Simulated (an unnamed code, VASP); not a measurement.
# Te2Pt: VASP beside the unnamed code

Wanted: the spread between two codes on one cell, functional and k mesh. Of the first pair: The structure shown is the start of the unnamed-code relaxation below; VASP solves that cell, so the two are compared at the walk's first step.

Method: plane waves, with VASP 6.6.1 beside it; LDA, in the unnamed code.

## (1) The starting structure

The cell holds 3 atoms: 1 Pt and 2 Te. Its edges and angles: a = 3.880 Å, b = 3.880 Å, c = 30.424 Å, α = 90.0°, β = 90.0°, γ = 120.0°. Vacuum lies along c. The height across the vacuum is the one that the program set for its solve, not the one typed.

## (2) the unnamed code: relaxation, LDA

The unnamed code runs on its PAW soft_1 files.

The two programs are compared at the cell with which this relaxation starts, whose forces are those of its first step.

Input file input.yaml:

```yaml
crystal:
  lattice:
    - [3.88, 0.0, 0.0]
    - [-1.94, 3.36018, 0.0]
    - [0.0, 0.0, 20.0]
  atoms:
    - { symbol: Pt, position: [0.0, 0.0, 0.5] }
    - { symbol: Te, position: [0.333333, 0.666667, 0.5828] }
    - { symbol: Te, position: [0.666667, 0.333333, 0.4172] }
  periodic: [true, true, false]
kpoints:
  mp_grid: { grid: [6, 6, 1] }
hamiltonian:
  xc: lda
  pseudopotentials: { kind: paw, paw: { folder: soft_1 }, xc_functional: pbe }
scf:
  occupations: { method: gaussian, width: 0.1 }
output:
  forces: true
  stress: true
  eigenvalues: true
relax:
  adjacent_minimum: "off"
  f_tol: 0.05
  max_steps: 80
  cell: { stress_2d_tol: 0.02 }
```

Command:

```sh
$ dft run input.yaml --threads 4 --pin off --max-ram 16384MiB --backend cpu --events-out ev --progress --plain --runs-dir out
```

Numbers of over 12 decimals in the logs are rounded to 6 here.

Log:

```text
Warning: crystal.periodic: the lattice vector that does not repeat stood 0.000° off the slab's normal, 20.000 Å along it as the deck builds it. The run solves the slab on a vector along the normal, 30.424 Å long, with every atom where it was (on the deck's vector they left 16.69 Å outside them, and the widest stretch free of ions among them is 1.66 Å). A fractional position that the run reports is one of the run's ce [...]
Warning: the atoms were moved onto the symmetric positions of the space group found under crystal.symmetry.tolerance 1.0e-5 (fractional; no operation is sought that the atoms, as they stand in a round, miss by more than twice it, and no atom is moved by as much as it), and the run uses the moved positions. Before a round's move an operation carried an atom to 3.88e-6 Å from where it should land, the largest such dist [...]
The last accepted step is kept in <dir> (removed where the run ends without a failure and the disk answers)
[...]
preconditioner: auto → Resta (q_TF=auto, 1.922 Å⁻¹)  ε∞=2.0  [insulator: Δε(μ)=0.988 eV  Ē_g=8.609 eV  σ=0.100 eV  W_gap=1.00  n_scr=48 (ndim 8)  ℏωp=8.6 eV  f_vac=0.777  D(μ)=0.00/eV (n_scr^D=0)  ε∞_Penn≈2.0  vacuum switching on, ρ_ref=5.4e-3 e/Å³]
SCF iter   2: F=—  HF=-25901.650045 eV  |F-HF|=—  |Δ(HF+E_count)|=   4.36e-3  Δρ=1.42e-3  dr2=5.86e-3  ethr=3.77e-5  ⟨swp⟩=2.9  Hψ=315  notcnv=0
SCF iter   3: F=—  HF=-25901.649516 eV  |F-HF|=—  |Δ(HF+E_count)|=   5.29e-4  Δρ=9.11e-4  dr2=4.15e-3  ethr=1.17e-5  ⟨swp⟩=3.0  Hψ=376  notcnv=0
SCF iter   4: F=—  HF=-25901.648818 eV  |F-HF|=—  |Δ(HF+E_count)|=   6.98e-4  Δρ=1.73e-4  dr2=7.03e-5  ethr=8.30e-6  ⟨swp⟩=2.6  Hψ=282  notcnv=0
SCF iter   5: F=—  HF=-25901.648916 eV  |F-HF|=—  |Δ(HF+E_count)|=   9.83e-5  Δρ=4.23e-5  dr2=5.39e-6  ethr=1.41e-7  ⟨swp⟩=3.9  Hψ=497  notcnv=0
SCF iter   6: F=—  HF=-25901.648917 eV  |F-HF|=—  |Δ(HF+E_count)|=   7.65e-7  Δρ=8.14e-6  dr2=4.76e-7  ethr=1.08e-8  ⟨swp⟩=3.3  Hψ=469  notcnv=0
SCF iter   7: F=-25901.648917 eV  HF=-25901.648917 eV  |F-HF|=1.63e-9  |Δ(HF+E_count)|=   4.46e-8  Δρ=2.28e-6  dr2=2.71e-8  ethr=6.00e-10  ⟨swp⟩=13.1  Hψ=1207  notcnv=0
SCF 3 converged in 7 iterations: F = -25901.648917 eV  dr2 = 2.71e-8
relax step   3: F+E_penalty+E_count = -25901.64891717 eV  Δ(F+E_penalty+E_count) = -4.677e-2 eV  max|allowed force component| = 2.467e-1 eV/Å  Δτ_max = 0.1059 Å  P = +0.724 N/m  Ω = 408.545 Å³  energy of the carried Pulay correction = -6.796e-4 eV  fix = [c, alpha, beta]  reactions: c +0.000 N/m  (7 SCF iters, dr2 threshold 3.00e-7 eV, accepted)
[...]
relax step   4: F+E_penalty+E_count = -25901.65396203 eV  Δ(F+E_penalty+E_count) = -5.045e-3 eV  max|allowed force component| = 3.228e-3 eV/Å  Δτ_max = 0.0192 Å  P = +0.006 N/m  Ω = 409.117 Å³  energy of the carried Pulay correction = -7.118e-4 eV  fix = [c, alpha, beta]  reactions: c +0.000 N/m  (5 SCF iters, dr2 threshold 3.00e-7 eV, accepted)
[...]
relax step   5: F+E_penalty+E_count = -25901.65479694 eV  Δ(F+E_penalty+E_count) = -8.349e-4 eV  max|allowed force component| = 3.452e-3 eV/Å  Δτ_max = 0.0000 Å  P = +0.007 N/m  Ω = 409.117 Å³  fix = [c, alpha, beta]  reactions: c +0.000 N/m  stress off target by 7.16e-3 N/m on what of the cell is left free  SCF on the basis re-selected at this cell (its energy is not comparable with the rows above)  (8 SCF iters)
basis re-selected at this cell: Δ(F+E_penalty+E_count) = -8.349e-4 eV, ΔP = +0.001 N/m vs the last step (what re-selecting the basis moved, of the pressure what is left beyond the Pulay correction that the steps carried, after the strain that the cell walked since its last selection, with what the two solves' SCF thresholds leave and, on support functions, any second-order correction that the steps lacked; it is no m [...]
SCF converged after 8 iterations
Free energy (F): -25901.654797 eV
Harris-Foulkes:  -25901.654797 eV  (|F-HF|=3.27e-11)
Internal energy: -25901.654797 eV  (E = F + TS)
E sigma→0 (E₀):  -25901.654797 eV
Fermi energy:    -4.461519 eV
--- Per-component energies (eV) ---
  E_band       = -1610.313093
  E_kinetic    = 946.185013
  E_local      = -109729.790091  (includes V_loc(G=0)·N_el)
  E_nonlocal   = 353.449223
  E_hartree    = 54209.593364
  E_xc         = -475.896440
  E_vxc        = -477.420046  (∫ρ·V_xc dr)
  E_paw        = -18245.088867  (= ΣΔE_a)
  E_vpaw       = -1121.925187  (= ΣTr[D̂ρ^β])
  E_aug_tail   = 0.001219  (compensation charges beyond the density's cutoff)
  E_ewald      = 47038.070590
  E_core_change = 1.821192  (= ΣΔE_core)
  E_smearing   = -0.000000  (= −TS)
  E_closure    = -0.000000  (closes the sum)
  Σ components = -25901.654797   (vs F -25901.654797, Δ=0.00e0)
--- Forces (eV/Å), atoms counted from 1 ---
  atom   1  Pt    -0.00000000     0.00000000     0.00000000
  atom   2  Te    -0.00000000     0.00000000    -0.00345221
  atom   3  Te     0.00000000    -0.00000000     0.00345221
  max |Σ_I F_I| component: 4.34e-19 eV/Å
--- 2D stress c σ (N/m, compression-positive) ---
        0.007164      -0.000000       0.000000
       -0.000000       0.007164      -0.000000
        0.000000      -0.000000       0.000000
  P = ½ c Tr σ = 0.0072 N/m
--- Band table (eV; the first three rows and the last of 7) ---
  k-point 0: bands = ["-104.1049", "-58.1732", "-58.1732", "-58.1103", "-41.8037", "-41.8037", "-41.8013", "-41.8013", "-41.7713", "-41.7713", "-41.7586", "-41.7586", "-41.7499", "-41.7497", "-18.2376", "-16.0793", "-10.3591", "-10.3591", "-10.3424", "-8.5217", "-8.5217", "-6.9697", "-5.7292", "-4.9381", "-4.9381", "-2.4550", "-2.4550", "-1.0726 (-1.0728°)", "-0.9381", "-0.2143"]
  k-point 1: bands = ["-104.1049", "-58.1743", "-58.1735", "-58.1102", "-41.8029", "-41.8024", "-41.8022", "-41.8003", "-41.7707", "-41.7702", "-41.7608", "-41.7589", "-41.7490", "-41.7488", "-17.9212", "-16.0756", "-10.4204", "-10.2147", "-10.0766", "-8.8432", "-8.6357", "-7.4902", "-5.7565", "-5.2972", "-5.2542", "-3.9691", "-2.7957", "-0.4154", "-0.3423", "-0.2240"]
  k-point 2: bands = ["-104.1049", "-58.1766", "-58.1741", "-58.1100", "-41.8041", "-41.8011", "-41.8001", "-41.7981", "-41.7696", "-41.7696", "-41.7634", "-41.7596", "-41.7474", "-41.7470", "-17.1105", "-16.1079", "-10.6957", "-9.9925", "-9.8994", "-9.2737", "-8.5684", "-7.9592", "-7.0190", "-6.2971", "-5.9898", "-3.7259", "-2.8453", "-1.5831", "0.3037", "0.6217"]
  k-point 6: bands = ["-104.1049", "-58.1764", "-58.1764", "-58.1099", "-41.8019", "-41.8002", "-41.8002", "-41.7973", "-41.7731", "-41.7660", "-41.7660", "-41.7587", "-41.7460", "-41.7460", "-16.1971", "-16.1971", "-10.8756", "-10.2615", "-10.2615", "-8.8425", "-8.8425", "-8.2677", "-7.6457", "-6.7075", "-6.7075", "-3.9058", "-3.9058", "-0.5216", "1.6338", "1.6338"]
  ° read free of the cell's end (the report's vacuum.weakly_bound_levels)
--- Relaxed structure (4 steps of the walk, 4 accepted, 1 SCFs on fresh bases) ---
  F+E_penalty+E_count = -25901.65479694 eV   max|allowed force component| = 3.452e-3 eV/Å   (the final SCF, on the basis selected at the relaxed cell)
  cell:  # Å, volume = 409.1175 Å³
    - [3.940493, 0.0, 0]
    - [-1.970246, 3.412567, 0]
    - [0, 0, 30.424]
  atoms:
    - { symbol: Pt, position: [0, 0, 0.328688] }
    - { symbol: Te, position: [0.333333, 0.666667, 0.373766] }
    - { symbol: Te, position: [0.666667, 0.333333, 0.283610] }
```

The job ended after 9.1 s (4 threads of Arm Neoverse V2, shared host; peak memory 0.67 GiB).

## (3) VASP: single point, LDA, start cell

The same cell, functional (in two slightly different forms), mesh and smearing now go to VASP, with its own data sets.

Lines of VASP's logs that name or quote its potential files are left out.

Input file INCAR:

```
SYSTEM = Te2Pt
PREC = Accurate
ENCUT = 400
EDIFF = 1E-06
NELM = 120
ISMEAR = 0
SIGMA = 0.1
LREAL = .FALSE.
ALGO = Normal
GGA = CA
NBANDS = 17
LASPH = .TRUE.
LORBIT = 11
LWAVE = .FALSE.
LCHARG = .FALSE.
ISIF = 2
LDIPOL = .TRUE.
IDIPOL = 3
DIPOL = 0.5 0.5 0.329
LVHAR = .TRUE.
GGA_COMPAT = .FALSE.
EFERMI = MIDGAP
NELMDL = -8
KPAR = 2
```

Input file POSCAR:

```
Te2Pt
1.0
    3.8800010000      0.0000000000      0.0000000000
   -1.9400000000      3.3601790000      0.0000000000
    0.0000000000      0.0000000000     30.4240000000
Pt Te
1 2
Direct
    0.0000000000      0.0000000000      0.3286878780
    0.3333333466      0.6666668651      0.3831185906
    0.6666665444      0.3333334325      0.2742571654
```

Input file KPOINTS:

```
Automatic mesh
0
Gamma
6 6 1
0 0 0
```

Potentials, in the order of the species: Pt and Te (LDA family, release 64).

Command:

```sh
$ mpirun -np 2 vasp_std
```

Log:

```text
[banner, memory and clock lines left out]
running    2 mpi-ranks, on    1 nodes
 distrk:  each k-point on    1 cores,    2 groups
 distr:  one band on    1 cores,    1 groups

 POSCAR found type information on POSCAR PtTe
 POSCAR found :  2 types and       3 ions
 LDA part: xc-table for (Slater(with rela. corr.)+CA(PZ))
 , standard interpolation
 POSCAR, INCAR and KPOINTS ok, starting setup
 FFT: planning ... GRIDC
 FFT: planning ... GRID_SOFT
 FFT: planning ... GRID
 WAVECAR not read
 entering main loop
       N       E                     dE             d eps       ncg     rms          rms(c)
DAV:   1     0.149281581717E+03    0.14928E+03   -0.57913E+03   238   0.727E+02
DAV:   2     0.140927534968E+01   -0.14787E+03   -0.14163E+03   397   0.139E+02
DAV:   3    -0.155837200995E+02   -0.16993E+02   -0.16813E+02   313   0.595E+01
DAV:   4    -0.159055047951E+02   -0.32178E+00   -0.31775E+00   353   0.950E+00
DAV:   5    -0.159094592126E+02   -0.39544E-02   -0.39543E-02   369   0.106E+00
DAV:   6    -0.159095115549E+02   -0.52342E-04   -0.52342E-04   352   0.884E-02
DAV:   7    -0.159095129848E+02   -0.14299E-05   -0.14299E-05   368   0.151E-02
DAV:   8    -0.159095130136E+02   -0.28740E-07   -0.28808E-07   264   0.171E-03    0.103E+01
DAV:   9    -0.155327538724E+02    0.37676E+00   -0.24681E+00   242   0.134E+01    0.640E+00
DAV:  10    -0.154194287244E+02    0.11333E+00   -0.11778E+00   267   0.100E+01    0.286E+00
DAV:  11    -0.153229321864E+02    0.96497E-01   -0.18690E-01   293   0.410E+00    0.704E-01
DAV:  12    -0.153216537563E+02    0.12784E-02   -0.33052E-02   323   0.119E+00    0.329E-01
DAV:  13    -0.153213990712E+02    0.25469E-03   -0.13667E-03   276   0.264E-01    0.166E-01
DAV:  14    -0.153214224165E+02   -0.23345E-04   -0.37084E-04   284   0.140E-01    0.728E-02
DAV:  15    -0.153215636518E+02   -0.14124E-03   -0.81958E-05   269   0.643E-02    0.212E-02
DAV:  16    -0.153217172337E+02   -0.15358E-03   -0.29831E-05   277   0.283E-02    0.126E-02
DAV:  17    -0.153218980696E+02   -0.18084E-03   -0.33847E-05   266   0.179E-02    0.885E-03
DAV:  18    -0.153219426155E+02   -0.44546E-04   -0.47257E-06   304   0.143E-02    0.570E-03
DAV:  19    -0.153220275663E+02   -0.84951E-04   -0.12079E-05   265   0.911E-03    0.329E-03
DAV:  20    -0.153220272038E+02    0.36250E-06   -0.67758E-08   248   0.120E-03
   1 F= -.15322027E+02 E0= -.15316202E+02  d E =-.116506E-01
```

Parts of OUTCAR (step 3):

```text
ion  position               nearest neighbor table
   1  0.000  0.000  0.329-   2 2.79   3 2.79   3 2.79   2 2.79   2 2.79   3 2.79
   2  0.333  0.667  0.383-   1 2.79   1 2.79   1 2.79
   3  0.667  0.333  0.274-   1 2.79   1 2.79   1 2.79

  LATTYP: Found a hexagonal cell.
 ALAT       =     3.8800010000
 C/A-ratio  =     7.8412350925

 Subroutine GETGRP returns: Found 12 space group operations
 (whereof  6 operations were pure point group operations)

The static configuration has the point symmetry C_3v.
 The point group associated with its full space group is D_3d.

 Found      7 irreducible k-points:

   k-points           NKPTS =      7   k-points in BZ     NKDIM =      7   number of bands    NBANDS=     17

   dimension x,y,z NGX =    28 NGY =   28 NGZ =  200
   dimension x,y,z NGXF=    56 NGYF=   56 NGZF=  400

   ENCUT  =  400.0 eV  29.40 Ry    5.42 a.u.   6.33  6.33 49.61*2*pi/ulx,y,z

   NELECT =      22.0000    total number of electrons

 k-points in reciprocal lattice and weights: Automatic mesh
   0.00000000  0.00000000  0.00000000       0.028
   0.16666667  0.00000000  0.00000000       0.167
   0.33333333 -0.00000000  0.00000000       0.167
   0.50000000  0.00000000  0.00000000       0.083
   0.16666667  0.16666667  0.00000000       0.167
   0.33333333  0.16666667  0.00000000       0.333
   0.33333333  0.33333333  0.00000000       0.056

 dipolmoment           0.000000      0.000000     -0.000014 electrons x Angstroem

 average (electrostatic) potential at core
       1 -76.6847       2 -97.7801       3 -97.7801

 E-fermi :  -2.0566

 k-point     1 :       0.0000    0.0000    0.0000
  band No.  band energies     occupation
    ...
      7      -5.4073      2.00000
      8      -4.8088      2.00000
      9      -3.8622      2.00000
     10      -2.0355      0.76542
     11      -2.0355      0.76541
     12      -0.3065      0.00000
     13      -0.3065      0.00000
     14       1.0550      0.00000
     15       1.9136      0.00000
     16       2.3238      0.00000
    ...

 k-point     2 :       0.1667    0.0000    0.0000
  band No.  band energies     occupation
    ...
      7      -5.4481      2.00000
      8      -5.0618      2.00000
      9      -3.5016      2.00000
     10      -3.0099      2.00000
     11      -2.2791      1.99835
     12      -1.7092      0.00000
     13      -0.6341      0.00000
     14       1.7303      0.00000
     15       2.2166      0.00000
     16       2.5670      0.00000
    ...

 k-point     3 :       0.3333   -0.0000    0.0000
  band No.  band energies     occupation
    ...
      7      -5.2525      2.00000
      8      -5.2205      2.00000
      9      -4.4630      2.00000
     10      -3.7157      2.00000
     11      -3.0984      2.00000
     12      -1.6258      0.00000
     13      -0.8274      0.00000
     14       0.7281      0.00000
     15       2.5559      0.00000
     16       3.0973      0.00000
    ...

  Total       -3.8485807     -3.8485797     -7.2066253     -0.0000006      0.0000000      0.0000000
  in kB      -15.5453540    -15.5453500    -29.1093133     -0.0000023      0.0000000      0.0000000
  external PRESSURE =     -20.0666724 kB  Pullay stress =       0.0000000 kB

  energy-cutoff  :      400.00
  volume of cell :      396.65
      direct lattice vectors                 reciprocal lattice vectors
     3.880001000  0.000000000  0.000000000     0.257731892  0.148801558  0.000000000
    -1.940000000  3.360179000  0.000000000     0.000000000  0.297603193  0.000000000
     0.000000000  0.000000000 30.424000000     0.000000000  0.000000000  0.032868788

 POSITION                                       TOTAL-FORCE (eV/Angst)
 -----------------------------------------------------------------------------------
      0.00000      0.00000     10.00000         0.000000      0.000000      0.000000
     -0.00000      2.24012     11.65600        -0.000000     -0.000000     -2.170082
      1.94000      1.12006      8.34400         0.000000      0.000000      2.170082
 -----------------------------------------------------------------------------------
    total drift:                                0.000295     -0.000294     -0.000128

  FREE ENERGIE OF THE ION-ELECTRON SYSTEM (eV)
  ---------------------------------------------------
  free  energy   TOTEN  =       -15.3220272038 eV

  energy  without entropy=      -15.3103766520  energy(sigma->0) =      -15.31620193

 vacuum level on the upper side and lower side of the slab         2.382         2.382

 total charge
# of ion       s       p       d       tot
------------------------------------------
    1        0.623   0.519   8.012   9.154
    2        1.397   1.862   0.041   3.300
    3        1.397   1.862   0.041   3.300
--------------------------------------------------
tot          3.417   4.243   8.094  15.755

[... 3 further parts left out ...]
```

The gap is read on the k-mesh alone, so it is an upper bound where the band edges lie off the mesh. The gap is under twice the smearing width, so the edge states are partly filled and the run can't tell a small gap from a semimetal.

## (4) Differences

Known differences besides the potentials themselves: the two LDA forms differ slightly; the unnamed code cuts the interaction across the vacuum, VASP repeats the sheet with a dipole correction (LDIPOL); the data sets hold 50 valence electrons in the unnamed code (on its PAW soft_1 files) and 22 in VASP; VASP's log shows a relativistic correction to its local exchange, the unnamed code's none; the unnamed code takes its cutoff from its data sets, VASP runs at 400 eV. Total energies have different zeros and are not compared.

Forces (eV/Å; atoms numbered as in POSCAR):

```
atom       unnamed x, y, z          VASP x, y, z
 Pt1   0.000, 0.000, 0.000   0.000, 0.000, 0.000
 Te2  0.000, 0.000, -2.197  0.000, 0.000, -2.170
 Te3   0.000, 0.000, 2.197   0.000, 0.000, 2.170
```

The forces differ by 13 meV/Å r.m.s., which is 1.2 % of the r.m.s. force of 1.023 eV/Å (both taken over all components). Where the cell holds vacuum, a pressure given here is an average over it and none of the material.

## (5) the unnamed code: zone-centre phonons, LDA, pair 2

Second derivatives magnify differences that forces hide, and they need a tight electronic threshold.

The cell is taken from a series of runs on this material, whose earlier steps may have relaxed, scaled, displaced or heated it; both programs get it as it stands.

Input file input.yaml:

```yaml
crystal:
  lattice:
    - [3.8193742128, 0.0, 0.0]
    - [-1.9096871064, 3.3076750948, 0.0]
    - [0.0, 0.0, 30.424]
  atoms:
    - { symbol: Pt, position: [0.0, 0.0, 0.328687878] }
    - { symbol: Te, position: [0.3333333333, 0.6666666667, 0.3760406355] }
    - { symbol: Te, position: [0.6666666667, 0.3333333333, 0.2813351205] }
  periodic: [true, true, false]
kpoints:
  mp_grid: { grid: [9, 9, 1] }
hamiltonian:
  xc: lda
  pseudopotentials: { kind: paw, paw: { folder: soft_1 }, xc_functional: pbe }
scf:
  occupations: { method: gaussian, width: 0.02 }
output:
  eigenvalues: true
phonons:
  method: dfpt
```

Command:

```sh
$ dft run input.yaml --threads 4 --pin off --max-ram 16384MiB --backend cpu --events-out ev --progress --plain --runs-dir out
```

Log:

```text
[...]
ASR residual: 1.559e-4 → 0.000e0 eV/Å²; symmetrization residual: 6.765e-5 eV/Å²
  The last average, over the group as it would stand without the narrowing to the FFT grids, took up to 5.384e-6 eV/Å² of the zone centre's force constants
  ASR residual per site (eV/Å²): 1.56e-4 3.55e-5 4.62e-5
  Γ frequencies (cm⁻¹): 0.00 0.00 0.00 135.91 135.91 162.18 190.60 197.01 197.01
  non-analytic LO–TO correction: not included (Born effective charges unavailable; polar crystals: no LO–TO splitting at Γ)
[key lines of the parts left out:]
SCF converged after 11 iterations
Free energy (F): -25901.595079 eV
Fermi energy:    -4.451336 eV
```

Wall time 61 s (4 threads of Arm Neoverse V2, shared host); peak memory 1.3 GiB.

[end of part 1 of 2]

[Lines on the potential files, build, host, timing and source positions are cut from VASP's logs without a mark.]

[Logs are printed without paths, hosts, clocks, repeated set-up lines and the standing remarks that a program may print on its own settings, such as how far it seeks lower states.]

[Hosts, paths, dates, database ids (printed as entryN), source tags and the programs' standing remarks are cut or masked in the printed files.]

[VASP runs that did not converge can be left out without a line of their own.]
